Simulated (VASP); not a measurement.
## CuCl (Nantokite): evGW0 quasiparticle levels with PBE

**Measured values to compare with.**

A printed reference work, data compilation reports, for a bulk crystal of CuCl at 4.2 K: band gap 3.399 eV (direct).

Crystal: CuCl (Nantokite).

```
CELL_PARAMETERS angstrom
0.00000 2.64977 2.64977
2.64977 0.00000 2.64977
2.64977 2.64977 0.00000
ATOMIC_POSITIONS crystal
Cu 0.00000 0.00000 0.00000
Cl 0.25000 0.25000 0.25000
```

* Program: VASP 6.6.1
* Task: evGW0 quasiparticle levels
* Functional: PBE
* Potentials or basis: VASP PAW PBE potentials, release 64 (Cu_GW, Cl_GW)
* Cutoff: 500 eV
* k mesh: 6 × 6 × 6
* Occupations: gaussian, width 0.01 eV
* Spin: no spin polarisation
* GW scheme: evGW0
* GW iterations: 4
* Cutoff of the response function: 150
* Frequency points: 48
* Empty bands: 147
* Further INCAR settings: ALGO = EVGW0; EDIFF = 1e-08; NBANDS = 156

| Property | Result |
| --- | --- |
| Band gap on the k mesh, mean-field level | 0.66 eV, direct |
| Quasiparticle gap | 2.28 eV |
| Least direct quasiparticle gap | 2.28 eV |

Mean-field levels at points of the mesh, in eV from the valence-band top:
| k point | band 5 | band 6 | band 7 | band 8 | band 9 | band 10 | band 11 | band 12 | band 13 |
| --- | --- | --- | --- | --- | --- | --- | --- | --- | --- |
| (0.00, 0.00, 0.00) | -1.70 | -1.70 | 0.00 | 0.00 | 0.00 | 0.66 | 6.63 | 6.63 | 6.63 |
| (0.50, 0.00, 0.00) | -1.62 | -1.62 | -1.56 | -0.65 | -0.65 | 2.99 | 7.07 | 7.09 | 7.09 |
| (0.50, 0.50, 0.00) | -1.86 | -1.57 | -1.49 | -1.27 | -1.27 | 3.37 | 4.54 | 9.10 | 11.36 |

Quasiparticle gap after each update of the energies (eV): 1.88, 2.18, 2.26, 2.28

It took 7.8 min on 4 MPI ranks on Intel(R) Xeon(R) 6975P-C (Granite Rapids), with other jobs on the host, peak memory 0.86 GiB a rank.

Against the measured gap of CuCl, 3.399 eV (direct; 4.2 K; a printed reference work, data compilation), the calculated 2.28 eV is off by -1.12 eV. The value is that of GW on PBE, without temperature or zero-point motion.

Caveat: screening cutoff and mesh are small and nothing is extrapolated, so the quasiparticle values aren't converged.

Refining the calculation:

The output of the VASP run above holds a warning:

```
Automatic setting of frequency mesh for GW failed. Frequency mesh
properly not suitable for determining QP energies. Consider
increasing number of kpoints.
```

The frequency grid, with NOMEGA = 48 and OMEGAMAX left to VASP, is too coarse for a Kohn–Sham gap of 0.66 eV. The warning speaks of k-points, but it appears when OMEGAMAX/NOMEGA is more than about half the Kohn–Sham gap, and a denser frequency grid ends it on the same k mesh.

The run was repeated with these lines in the INCAR, all else as before:

```
NOMEGA = 112
OMEGAMAX = 30
```

The warning no longer appears. A third run, with NOMEGA = 208, tests whether that is enough.

|  | first run | second run | third run |
| --- | --- | --- | --- |
| quasiparticle gap (eV) | 2.28 | 2.26 | 2.20 |

The gap is not yet settled: the two finer grids differ by 0.06 eV. VASP's default broadening (CSHIFT) shrinks with the grid's spacing, so finer grids also sharpen the poles, and the three values, 2.20 to 2.28 eV, show the uncertainty from this source. The k mesh, the bands and the response cutoff are unchanged, so this says nothing about their convergence.

All runs used VASP 6.6.1, the later ones in a build with local bug fixes that don't change this comparison. The second took 82 min on one core of an Intel Xeon Platinum 8375C, on a shared host.

The run was launched with:

```sh
cat potpaw_PBE.64/Cu_GW/POTCAR potpaw_PBE.64/Cl_GW/POTCAR > POTCAR
cp INCAR.step1 INCAR
mpirun -np 4 vasp_std > vasp.out
cp INCAR.step2 INCAR
mpirun -np 4 vasp_std > vasp.out
cp INCAR.step3 INCAR
mpirun -np 4 vasp_std > vasp.out
```
